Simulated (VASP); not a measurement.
# MgO2 (R-3m) in VASP: a series of runs

MgO2 is run at these levels: PBEsol; tasks: single point, relaxation of shape and atoms at fixed volume.

Everything below comes from runs of VASP 6.6.1. Logs are shortened: lines on timing, memory, paths and dates and some standing lists are left out, and cuts for length are marked.

### 1 The cell of the first run

Symmetry: R-3m, No. 166, trigonal system. Conventional cell: a = 3.089 Å, b = 3.089 Å, c = 10.249 Å, α = 90.00°, β = 90.00°, γ = 120.00°. Within 2.7 Å of Mg (site symmetry -3m) lie 6 O at 2.04 Å. Within 1.9 Å of O (site symmetry 3m) lie 1 O at 1.45 Å.

### 2 Single point, PBEsol (9.41 Å³/atom)

Input file INCAR:

```
SYSTEM = MgO2
  PREC = Accurate
  ENCUT = 600
  EDIFF = 1E-6
  ISMEAR = 0
  SIGMA = 0.02
  LREAL = .FALSE.
  LASPH = .TRUE.
  NELM = 120
  ALGO = Normal
  ISIF = 2
  LWAVE = .FALSE.
  LCHARG = .FALSE.
  GGA = PS
  NBANDS = 18
  GGA_COMPAT = .FALSE.
```

Input file KPOINTS:

```
regular mesh
0
G
  12 12 12
  0 0 0
```

Input file POSCAR:

```
MgO2
1.0
    1.5447437295      0.8918582080      3.4164451819
   -1.5447437295      0.8918582080      3.4164451819
    0.0000000000     -1.7837164161      3.4164451819
Mg O
1 2
Direct
    0.0000000000      0.0000000000      0.0000000000
    0.4291616525      0.4291616525      0.4291616525
    0.5708383475      0.5708383475      0.5708383475
```

Potentials or basis: VASP PAW PBE potentials, release 64 (Mg_sv, O).

Run with:

```bash
cat potpaw_PBE.64/Mg_sv/POTCAR potpaw_PBE.64/O/POTCAR > POTCAR
mpirun -np 1 vasp_std > vasp.out
```

OUTCAR:

```text
SYSTEM = MgO2
   PREC = Accurate
   ENCUT = 600
   EDIFF = 1E-6
   ISMEAR = 0
   LREAL = .FALSE.
   LASPH = .TRUE.
   NELM = 120
   ISIF = 2
   GGA = PS

 ion  position               nearest neighbor table
   1  0.000  0.000  0.000-   3 2.04   2 2.04   3 2.04   3 2.04   2 2.04   2 2.04
   2  0.429  0.429  0.429-   3 1.45   1 2.04   1 2.04   1 2.04
   3  0.571  0.571  0.571-   2 1.45   1 2.04   1 2.04   1 2.04

  LATTYP: Found a trigonal (rhomboedric) cell.
 ALAT       =     3.8540552583
 COS(alpha) =     0.6787027538

  Lattice vectors:

 A1 = (   1.5447437295,   0.8918582080,   3.4164451819)
 A2 = (  -1.5447437295,   0.8918582080,   3.4164451819)
 A3 = (   0.0000000000,  -1.7837164161,   3.4164451819)

Analysis of symmetry for initial positions (statically):
=====================================================================
 Subroutine PRICEL returns:
 Original cell was already a primitive cell.

 Routine SETGRP: Setting up the symmetry group for a
 trigonal (rhombohedral) supercell.

 Subroutine GETGRP returns: Found 12 space group operations
 (whereof 12 operations were pure point group operations)
 out of a pool of 12 trial point group operations.

The static configuration has the point symmetry D_3d.

Analysis of symmetry for dynamics (positions and initial velocities):
=====================================================================
 Subroutine PRICEL returns:
 Original cell was already a primitive cell.

 Routine SETGRP: Setting up the symmetry group for a
 trigonal (rhombohedral) supercell.

 Subroutine GETGRP returns: Found 12 space group operations
 (whereof 12 operations were pure point group operations)
 out of a pool of 12 trial point group operations.

The dynamic configuration has the point symmetry D_3d.

 Subroutine INISYM returns: Found 12 space group operations
 (whereof 12 operations are pure point group operations),
 and found     1 'primitive' translations

----------------------------------------------------------------------------------------

                                     Primitive cell

  volume of cell :      28.2409

  direct lattice vectors                    reciprocal lattice vectors
     1.544743729  0.891858208  3.416445182     0.323678284  0.186875745  0.097567300
    -1.544743729  0.891858208  3.416445182    -0.323678284  0.186875745  0.097567300
     0.000000000 -1.783716416  3.416445182     0.000000000 -0.373751489  0.097567300

  length of vectors
     3.854055258  3.854055258  3.854055258     0.386276525  0.386276525  0.386276525

  position of ions in fractional coordinates (direct lattice)
     0.000000000  0.000000000  0.000000000
[... 83 lines left out ...]
   NSW    =      0    number of steps for IOM
   IBRION =     -1    ionic relax: 0-MD 1-quasi-New 2-CG
   NFREE  =      0    steps in history (QN), initial steepest desc. (CG)
   ISIF   =      2    stress and relaxation
   ISYM   =      2    0-nonsym 1-usesym 2-fastsym
   POTIM  = 0.5000    time-step for ionic-motion
   TEBEG  =    0.0;   TEEND  =   0.0 temperature during run
   PSTRESS=    0.0 pullay stress
   NELECT =      22.0000    total number of electrons
   NUPDOWN=      -1.0000    fix difference up-down
   EMIN   =  10.00;   EMAX   =-10.00  energy-range for DOS
   EFERMI =   0.00;   METHOD = LEGACY
   ISMEAR =     0;   SIGMA  =   0.02  broadening in eV -4-tet -1-fermi 0-gaus
   EFERMI_NEDOS =   21; number of points for ismear=-14 and -15
   IALGO  =     38    algorithm
   IMIX   =      4    mixing-type and parameters
     AMIX     =   0.40;   BMIX     =  1.00
     AMIX_MAG =   1.60;   BMIX_MAG =  1.00
  volume/ion in A,a.u.               =       9.41        63.53
  Fermi-wavevector in a.u.,A,eV,Ry     =   1.506340  2.846570 30.872447  2.269061
  Thomas-Fermi vector in A             =   2.617071
   LORBIT       =      0    0 simple, 1 ext, 2 COOP (PROOUT), +10 PAW based schemes
   GGA     = PS    functional components
   LHFCALC =     F    Hartree Fock is set to
   AEXX    =    0.0000 exact exchange contribution
   IVDW    =     0    specifies the selected vdW correction
   LEPSILON=     F    determine dielectric tensor
   LRPA    =     F    only Hartree local field effects (RPA)
 non-spin polarized calculation
 Gauss-broadening in eV      SIGMA  =   0.02
  energy-cutoff  :      600.00
  volume of cell :       28.24
 maximum number of plane-waves:       962
   NGX = 15   NGY = 15   NGZ = 15

 number of electron      21.9999997 magnetization

 Free energy of the ion-electron system (eV)
  ---------------------------------------------------
  ext. energy  EPLUGINS =         0.00000000
  ---------------------------------------------------
  free energy    TOTEN  =       -17.15231856 eV

  energy without entropy =      -17.15231856  energy(sigma->0) =      -17.15231856

 E-fermi :   3.4692     XC(G=0): -11.1266

 val. band max:        3.2854758014   @ k =   0.5000   0.5000   0.5000
 cond. band min:       5.9313267927   @ k =   0.5000   0.5000   0.5000
 fundamental gap:      2.6458509914
 Fermi energy:         3.4691514832

 k-point     1 :       0.0000    0.0000    0.0000
  band No.  band energies     occupation
      1     -69.5554      2.00000
      2     -36.5279      2.00000
      3     -36.5010      2.00000
      4     -36.5010      2.00000
      5     -18.8209      2.00000
      6     -11.2639      2.00000
[... 481 lines left out ...]
      5     -18.1453      2.00000
      6     -11.6846      2.00000
[... 10 lines left out ...]
     17      18.4741      0.00000
     18      21.4870      0.00000

 [... further k-points ...]

------------------------ aborting loop because EDIFF is reached ----------------------------------------

  FORCE on cell =-STRESS in cart. coord.  units (eV):
  Direction    XX          YY          ZZ          XY          YZ          ZX
  --------------------------------------------------------------------------------------
  -------------------------------------------------------------------------------------
  Total        1.5400714      1.5400714      1.7980447      0.0000000     -0.0000000      0.0000000
  in kB       87.3722422     87.3722422    102.0077369      0.0000000     -0.0000000      0.0000000
  external PRESSURE =      92.2507404 kB  Pullay stress =       0.0000000 kB

 VOLUME and BASIS-vectors are now :
 -----------------------------------------------------------------------------
  energy-cutoff  :      600.00
  volume of cell :       28.24
      direct lattice vectors                 reciprocal lattice vectors
     1.544743729  0.891858208  3.416445182     0.323678284  0.186875745  0.097567300
    -1.544743729  0.891858208  3.416445182    -0.323678284  0.186875745  0.097567300
     0.000000000 -1.783716416  3.416445182     0.000000000 -0.373751489  0.097567300

 POSITION                                       TOTAL-FORCE (eV/Angst)
 -----------------------------------------------------------------------------------
      0.00000      0.00000      0.00000         0.000000      0.000000      0.000000
      0.00000     -0.00000      4.39862         0.000000      0.000000     -0.159607
      0.00000     -0.00000      5.85071         0.000000     -0.000000      0.159607
 -----------------------------------------------------------------------------------
    total drift:                               -0.000000     -0.000000      0.000000

  FREE ENERGIE OF THE ION-ELECTRON SYSTEM (eV)
  ---------------------------------------------------
  free  energy   TOTEN  =       -17.1523185584 eV

  energy  without entropy=      -17.1523185584  energy(sigma->0) =      -17.15231856
```

OSZICAR:

```text
N       E                     dE             d eps       ncg     rms          rms(c)
DAV:   1     0.191480799112E+03    0.19148E+03   -0.15313E+04  6828   0.153E+03
DAV:   2    -0.106171613288E+02   -0.20210E+03   -0.19735E+03  8178   0.406E+02
DAV:   3    -0.183847245567E+02   -0.77676E+01   -0.77321E+01  8774   0.804E+01
DAV:   4    -0.185126538801E+02   -0.12793E+00   -0.12785E+00  8258   0.984E+00
DAV:   5    -0.185155929310E+02   -0.29391E-02   -0.29390E-02  8162   0.116E+00    0.930E+00
DAV:   6    -0.173009844471E+02    0.12146E+01   -0.21888E+00  7344   0.106E+01    0.417E+00
DAV:   7    -0.171608496642E+02    0.14013E+00   -0.29498E-01  8590   0.414E+00    0.171E+00
DAV:   8    -0.171518253873E+02    0.90243E-02   -0.50440E-02  7144   0.195E+00    0.255E-01
DAV:   9    -0.171522830024E+02   -0.45762E-03   -0.69717E-03  8322   0.584E-01    0.108E-01
DAV:  10    -0.171522896637E+02   -0.66612E-05   -0.80247E-04  7332   0.234E-01    0.316E-02
DAV:  11    -0.171523162262E+02   -0.26563E-04   -0.67108E-05  7502   0.625E-02    0.779E-03
DAV:  12    -0.171523182954E+02   -0.20692E-05   -0.46498E-06  8792   0.155E-02    0.231E-03
DAV:  13    -0.171523185584E+02   -0.26298E-06   -0.40523E-07  5678   0.550E-03
   1 F= -.17152319E+02 E0= -.17152319E+02  d E =-.306709E-41
```

Wall time 87 s (1 thread of Intel Xeon Platinum 8375C at 2.90GHz (Ice Lake), shared host); peak memory 0.25 GiB.

What came out:

```
Free energy            : -17.1523 eV
Pressure               : 9.2 GPa
Largest force          : 0.160 eV/Å
Band gap on the k mesh : 2.65 eV
```

Forces on the atoms (eV/Å):
```
Mg   0.000  0.000  0.000
O    0.000  0.000 -0.160
O    0.000  0.000  0.160
```

Caveat: the cutoff is under 1.25 times the usual one of these potentials, so pressure, stress and relaxed cells hold a basis-set (Pulay) error; the cell stands under pressure; the PAW data sets were made with another functional, which shifts forces and pressure a little. A k mesh can miss the band edges.

(Continued in part 2 of 3.)

Checking the settings:

There is a fault in the input of the VASP run above. ENCUT = 600 eV leaves little margin over the default cutoff (ENMAX) of the Mg_sv potential. An incomplete basis shows most in the stress, where it acts as a false pressure (Pulay stress), and so also in a relaxed cell. The usual choice for stresses is about 1.3 times the largest ENMAX.

The run was repeated with this line in the INCAR, and nothing else changed:

```
ENCUT = 650
```

|  | first run | second run |
| --- | --- | --- |
| pressure (GPa) | 9.23 | 8.91 |
| gap on the k mesh (eV) | 2.65 | 2.65 |
| largest force on an atom, counting any that are held fixed (eV/Å) | 0.160 | 0.149 |

With the change the pressure falls by 0.32 GPa. As far as this setting goes, the second run's values are the better ones. The other settings and the input cell are as before, and weren't tested.

Both runs used VASP 6.6.1, the later one in a build with local bug fixes that don't change this comparison. The second took 95 s on one core of an Intel Xeon 6975P-C, on a shared host.
